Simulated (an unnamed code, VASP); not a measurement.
# W2C: VASP beside the unnamed code, part 2 of 2

Aim: how closely do two programs agree when they are given the same cell, functional and k mesh? The cell is taken from a series of runs on this material, whose earlier steps may have relaxed, scaled, displaced or heated it; both programs get it as it stands.

VASP 6.6.1 and the unnamed code.

So far: The starting structure; VASP: zone-centre phonons, PBE.

## Step 3: unnamed code: zone-centre phonons, PBE

Level of this step: the unnamed code beside VASP: Kohn-Sham DFT, plane waves, PBE (unnamed code).

The unnamed code runs on its PAW soft_1 files.

The same cell, functional, mesh and smearing now go to the unnamed code, which takes its cutoff from its data sets.

Input file input.yaml:

```yaml
crystal:
  lattice:
    - [2.8739283236, 0.0, 0.0]
    - [-1.4369641618, 2.5137838863, 0.0]
    - [0.0, 0.0, 28.6]
  atoms:
    - { symbol: C, position: [0.0, 0.0, 0.3496503497] }
    - { symbol: W, position: [0.331342682, 0.662685364, 0.3955656358] }
    - { symbol: W, position: [0.668657318, 0.337314636, 0.3037350636] }
  periodic: [true, true, false]
kpoints:
  mp_grid: { grid: [18, 18, 1] }
hamiltonian:
  xc: pbe
  pseudopotentials: { kind: paw, paw: { folder: soft_1 } }
scf:
  occupations: { method: methfessel_paxton, width: 0.2 }
output:
  eigenvalues: true
phonons:
  method: dfpt
```

Command:

```bash
$ dft run input.yaml --threads 4 --pin off --max-ram 16384MiB --backend cpu --events-out ev --progress --plain --runs-dir out
```

Numbers of over 12 decimals in the logs are rounded to 6 here.

The program printed:

```text
Warning: crystal.symmetry: narrowed to the stabiliser of the run's FFT grids — unitary ops 4 → 2. A phonons.method: dfpt run fills in the rows of the dynamical matrix that it does not solve by its symmetry operations, which is exact only for operations that map its FFT grids onto themselves: filled in by any other, the frequencies could depend on the order in which like atoms are typed, or, by more than the grids' own error, on where the crystal sits among the grids' points. Excluded: 2 operations. The run can therefore solve more perturbations, solve them on more k-points, or both, and cost more. [rest of the remark cut]
Engine: dft, aarch64-unknown-linux-gnu
Pseudopotentials: kind: paw
Pseudopotential: C, paw, valence charge 4, recommended cutoff 420 eV (normal), soft_1/C.paw
Pseudopotential: W, paw, valence charge 14, recommended cutoff 420 eV (normal), soft_1/W.paw
Functional definition: PBE
  parameter kappa = 0.804
  parameter beta = 0.066725
  exchange = pbe_x(kappa = kappa, mu = beta*pi^2/3)
  correlation = pbe_c(beta = beta)
Crystal: 3 atoms, lattice volume = 206.619 Å³
Basis set: ecut = 420 eV, 4035 PW (Γ), exchange–correlation on 40×40×384 points (8 copies of the dense FFT grid, shifted against one another)
Bands: 20, of which v1, the nominal top of the filled ones, is band 16 counted from 1 (15 counted from 0)
Symmetry: 4 space group operations
k-points: 91 of 324 (irreducible under 2 space group operations, time reversal used)
Non-local potential: C, projectors of the file, l = 0: 2, l = 1: 2, l = 2: 1
Non-local potential: W, projectors of the file, l = 0: 3, l = 1: 2, l = 2: 2, l = 3: 1
PAW form: soft (Blöchl's): semilocal exchange-correlation on the pseudo side does not see the compensation charge
PAW one-centre angular grid: C, 110 points (default); XC on 64 Gauss nodes
PAW one-centre angular grid: W, 590 points (default); XC on 64 Gauss nodes
Initial density: superposition of atomic densities (neutral atoms: chi_scale 0, normalization atom)
Initial wavefunctions: pseudopotential atomic-orbital guess
Functional: x = pbe(κ = 0.804, μ = 0.219515), c = pbe(β = 0.066725)
SCF iter   1: F=—  HF=-21022.475877 eV  |F-HF|=—  |Δ(HF+E_count)|=         —  Δρ=5.38e-2  dr2=1.36e1  ethr=3.10e-3  ⟨swp⟩=11.8  Hψ=32955  notcnv=0
automatic band count: the SCF goes on with 24 bands, as 20 were too few: they end inside the smearing window of the response
preconditioner: auto → LDOS  [metal: Δε(μ)=0.012 eV  Ē_g=9.382 eV  σ=0.200 eV  W_gap=0.05  n_scr=18 (ndim 8)  ℏωp=10.3 eV  f_vac=0.738  D(μ)=1.57/eV (n_scr^D=10)  β→1.0]
SCF iter   2: F=—  HF=-21024.335155 eV  |F-HF|=—  |Δ(HF+E_count)|=    1.86e0  S|Δr|=    0.00e0  Δρ=6.88e-2  dr2=2.42e1  ethr=3.10e-3  ⟨swp⟩=5.7  Hψ=7815  notcnv=0  defer=251
SCF iter   3: F=—  HF=-21019.872268 eV  |F-HF|=—  |Δ(HF+E_count)|=    4.46e0  S|Δr|=    0.00e0  Δρ=1.64e-2  dr2=8.87e-1  ethr=3.10e-3  ⟨swp⟩=4.4  Hψ=6549  notcnv=0  defer=188
SCF iter   4: F=—  HF=-21019.714562 eV  |F-HF|=—  |Δ(HF+E_count)|=   1.58e-1  S|Δr|=    0.00e0  Δρ=2.07e-3  dr2=8.81e-3  ethr=2.77e-3  ⟨swp⟩=3.3  Hψ=4507  notcnv=0  defer=247
SCF iter   5: F=—  HF=-21019.718068 eV  |F-HF|=—  |Δ(HF+E_count)|=   3.51e-3  S|Δr|=    0.00e0  Δρ=7.57e-4  dr2=9.07e-4  ethr=2.75e-5  ⟨swp⟩=3.7  Hψ=4732  notcnv=0  defer=247
SCF iter   6: F=—  HF=-21019.718084 eV  |F-HF|=—  |Δ(HF+E_count)|=   1.64e-5  S|Δr|=    0.00e0  Δρ=2.63e-4  dr2=7.99e-5  ethr=2.83e-6  ⟨swp⟩=4.2  Hψ=4421  notcnv=0  defer=247
SCF iter   7: F=—  HF=-21019.718173 eV  |F-HF|=—  |Δ(HF+E_count)|=   8.89e-5  S|Δr|=    0.00e0  Δρ=8.07e-5  dr2=8.41e-6  ethr=2.50e-7  ⟨swp⟩=3.3  Hψ=4320  notcnv=0  defer=247
SCF iter   8: F=—  HF=-21019.718167 eV  |F-HF|=—  |Δ(HF+E_count)|=   6.04e-6  S|Δr|=    0.00e0  Δρ=2.42e-5  dr2=4.84e-7  ethr=2.63e-8  ⟨swp⟩=4.4  Hψ=4948  notcnv=0  defer=247
SCF iter   9: F=—  HF=-21019.718288 eV  |F-HF|=—  |Δ(HF+E_count)|=   1.21e-4  S|Δr|=    0.00e0  Δρ=3.47e-6  dr2=1.36e-8  ethr=1.51e-9  ⟨swp⟩=3.6  Hψ=4436  notcnv=0  defer=247
SCF iter  10: F=—  HF=-21019.718288 eV  |F-HF|=—  |Δ(HF+E_count)|=   4.30e-8  S|Δr|=    0.00e0  Δρ=4.31e-7  dr2=2.55e-10  ethr=4.24e-11  ⟨swp⟩=4.4  Hψ=5105  notcnv=0  defer=247
SCF iter  11: F=—  HF=-21019.718288 eV  |F-HF|=—  |Δ(HF+E_count)|=   1.65e-9  S|Δr|=    0.00e0  Δρ=8.82e-8  dr2=1.16e-11  ethr=1.00e-12  ⟨swp⟩=3.9  Hψ=4915  notcnv=0  defer=247
SCF iter  12: F=-21019.718288 eV  HF=-21019.718288 eV  |F-HF|=3.64e-12  |Δ(HF+E_count)|=  2.22e-10  S|Δr|=    0.00e0  Δρ=2.51e-8  dr2=1.58e-12  ethr=1.00e-12  ⟨swp⟩=24.8  Hψ=21584  notcnv=0
SCF 1 converged in 12 iterations: F = -21019.718288 eV  dr2 = 1.58e-12
  greatest PAW one-centre occupation: 0.999 electrons in one spin orbital (limit 2), on the W atom at site 2 (counted from 0), in its partial waves of l = 0
DFPT response loops at Γ: preconditioner auto → none (partly filled bands, converged f_vac=0.744); β = 0.50; Broyden in place of MSR1
SCF converged after 12 iterations
Stability not checked: this state was not tested for a lower state beside it, because cold or Methfessel-Paxton smearing, or corrected tetrahedra, fill the levels in a way that the test cannot read (fill_not_monotonic; see scf.lower_state_search)
Free energy (F): -21019.718288 eV
Harris-Foulkes:  -21019.718288 eV  (|F-HF|=3.64e-12)
Internal energy: -21019.719334 eV  (E = F + TS)
E sigma→0 (E₀):  -21019.718550 eV
Entropy (-TS):   0.001046 eV (0.349 meV/atom)
Fermi energy:    -5.217507 eV
--- Per-component energies (eV) ---
  E_band       = -998.766761
  E_kinetic    = 927.655140
  E_local      = -73543.381853  (includes V_loc(G=0)·N_el)
  E_nonlocal   = -26.933548
  E_hartree    = 36246.578753
  E_xc         = -580.070799
  E_vxc        = -517.558085  (∫ρ·V_xc dr)
  E_paw        = -17255.192837  (= ΣΔE_a)
  E_vpaw       = -331.706245  (= ΣTr[D̂ρ^β])
  E_aug_tail   = 0.000310  (compensation charges beyond the density's cutoff)
  E_ewald      = 33211.625500
  E_smearing   = 0.001046  (= −TS)
  E_closure    = -0.000000  (closes the sum)
  Σ components = -21019.718288   (vs F -21019.718288, Δ=0.00e0)
--- Band table (eV; the first three rows and the last of 91) ---
  k-point 0: bands = [... 12 lower, -8.8282, -6.1939, -6.1601, -6.1037, -5.9138, -4.0307, -4.0068, -3.6967, ... 4 higher]
  k-point 1: bands = [... 12 lower, -8.7546, -6.3489, -6.2279, -6.0581, -5.8138, -4.3169, -4.1443, -3.6503, ... 4 higher]
  k-point 2: bands = [... 12 lower, -8.5825, -6.7285, -6.5110, -5.9042, -5.5197, -4.5381, -4.3084, -3.6132, ... 4 higher]
  k-point 90: bands = [... 12 lower, -7.6939, -6.8871, -6.5578, -5.7430, -4.2445, -3.3451, -2.2639, -1.1425, ... 4 higher]
--- Phonons (Γ-DFPT): 9 representative perturbations + reference, on 91 of 324 k-points (Σ response iterations 46) ---
  ASR residual: 7.551e-5 → 0.000e0 eV/Å²; symmetrization residual: 1.069e-5 eV/Å²
  The last average, over the group as it would stand without the narrowing to the FFT grids, took up to 3.977e-7 eV/Å² of the zone centre's force constants
  ASR residual per site (eV/Å²): 7.55e-5 2.94e-5 2.88e-5
  Γ frequencies (cm⁻¹): 0.00 0.00 0.00 90.88 92.32 149.84 582.66 585.20 708.41
  non-analytic LO–TO correction: not included (Born effective charges unavailable; polar crystals: no LO–TO splitting at Γ)
```

Run time: 1.7 min. Hardware: 4 threads of Arm Neoverse V2, shared host; peak memory 1.4 GiB.

## Step 4: Side by side

Known differences besides the potentials themselves: the unnamed code cuts the interaction across the vacuum, VASP repeats the sheet with a dipole correction (LDIPOL); the data sets hold 32 valence electrons in the unnamed code (on its PAW soft_1 files) and 16 in VASP; the cutoff is 420 eV in the unnamed code and 600 eV in VASP. Total energies have different zeros and are not compared.

Compared:

```tsv
quantity	unnamed code	VASP	difference
frequency 1 of the sorted lists (cm⁻¹)	0.0	-51.4	+51.4
```

That frequency is where the two lists differ most. Here are all the zone-centre modes by rising frequency (cm⁻¹; imaginary ones negative). Three are rigid translations and should lie at zero:

```tsv
program	modes
unnamed code	0.0, 0.0, 0.0, 90.9, 92.3, 149.8, 582.7, 585.2, 708.4
VASP	-51.4, 0.0, 0.0, 93.3, 94.6, 152.5, 593.3, 596.2, 662.5
```

Not compared: the zone-centre modes one by one (VASP has an acoustic mode far from zero). Where the cell holds vacuum, a pressure given here is an average over it and none of the material.

## Step 5: What came out

```
difference in frequency 1 of the sorted lists (zone-centre phonons, PBE) : 51 cm⁻¹
```

The difference in frequency 1 of the sorted lists is 51 cm⁻¹ (zone-centre phonons, PBE). The data sets hold unlike numbers of valence electrons (32 in the unnamed code and 16 in VASP), so part of the differences may come from the potentials. What causes the difference of the zone-centre phonons, PBE pair stays open here. Such differences can come from data sets, numerical settings and the points named under the comparisons, not from the functional's error against experiment.

## Rerun: the dipole correction in a response run

The run discussed here is from an earlier part, so its input isn't shown above.

The input of VASP's phonon run of W2C at PBE combines linear response (IBRION = 8) with the dipole correction (LDIPOL). VASP doesn't warn of that, but in this version the combination can spoil the modes that move atoms along the normal. The modes show it: a free slab can be moved in any direction at no cost, so three of them must be zero, yet only two lie within 10 cm⁻¹ of zero.

The rerun leaves the dipole correction out. Changes to INCAR:

```diff
-LDIPOL = .TRUE.
-IDIPOL = 3
-DIPOL = 0.5 0.5 0.35
-LVHAR = .TRUE.
-KPAR = 2
+KPAR = 8
```

KPAR shares the k points among the ranks. The runs side by side:

| run | LDIPOL |
| --- | --- |
| first run | on |
| rerun | off |
| finite displacements | on |

The modes in cm⁻¹, with imaginary ones negative and each column sorted, so that a row need not be the same vibration throughout:

| no. | first run | rerun | finite displacements | unnamed code, unchanged |
| --- | --- | --- | --- | --- |
| 1 | -51.4 | -0.1 | -0.1 | 0.0 |
| 2 | 0.0 | 0.0 | 0.0 | 0.0 |
| 3 | 0.0 | 0.0 | 0.0 | 0.0 |
| 4 | 93.3 | 93.3 | 93.3 | 90.9 |
| 5 | 94.6 | 94.6 | 94.5 | 92.3 |
| 6 | 152.5 | 152.6 | 152.5 | 149.8 |
| 7 | 593.3 | 593.3 | 593.3 | 582.7 |
| 8 | 596.2 | 596.2 | 596.3 | 585.2 |
| 9 | 662.5 | 721.9 | 721.9 | 708.4 |

Finite displacements (IBRION = 6) are an independent check, and do work with the dipole correction. Row by row, the rerun and that check differ by at most 0.1 cm⁻¹. The first run was on 2 MPI ranks of Intel Xeon Platinum 8259CL at 2.50GHz (Skylake/Cascade Lake), shared host. The new runs used another build of VASP 6.6.1, on 8 MPI ranks of AMD EPYC (Zen 3) in a virtual machine, shared host.

Row by row, the first run and the rerun differ most at no. 1 (-51.4 against -0.1 cm⁻¹) and no. 9 (662.5 against 721.9 cm⁻¹). Row by row, the rerun and the unnamed code differ by at most 13.6 cm⁻¹. These values supersede the first ones. Other numbers and conclusions above still rest on the first settings, and may be off too.

[Lines on the potential files, build, host, timing and source positions are cut from VASP's logs without a mark.]

[Logs are printed without paths, hosts, clocks, repeated set-up lines and the standing remarks that a program may print on its own settings, such as how far it seeks lower states.]

[Hosts, paths, dates, database ids (printed as entryN), source tags and the programs' standing remarks are cut or masked in the printed files.]

[VASP runs that did not converge can be left out without a line of their own.]
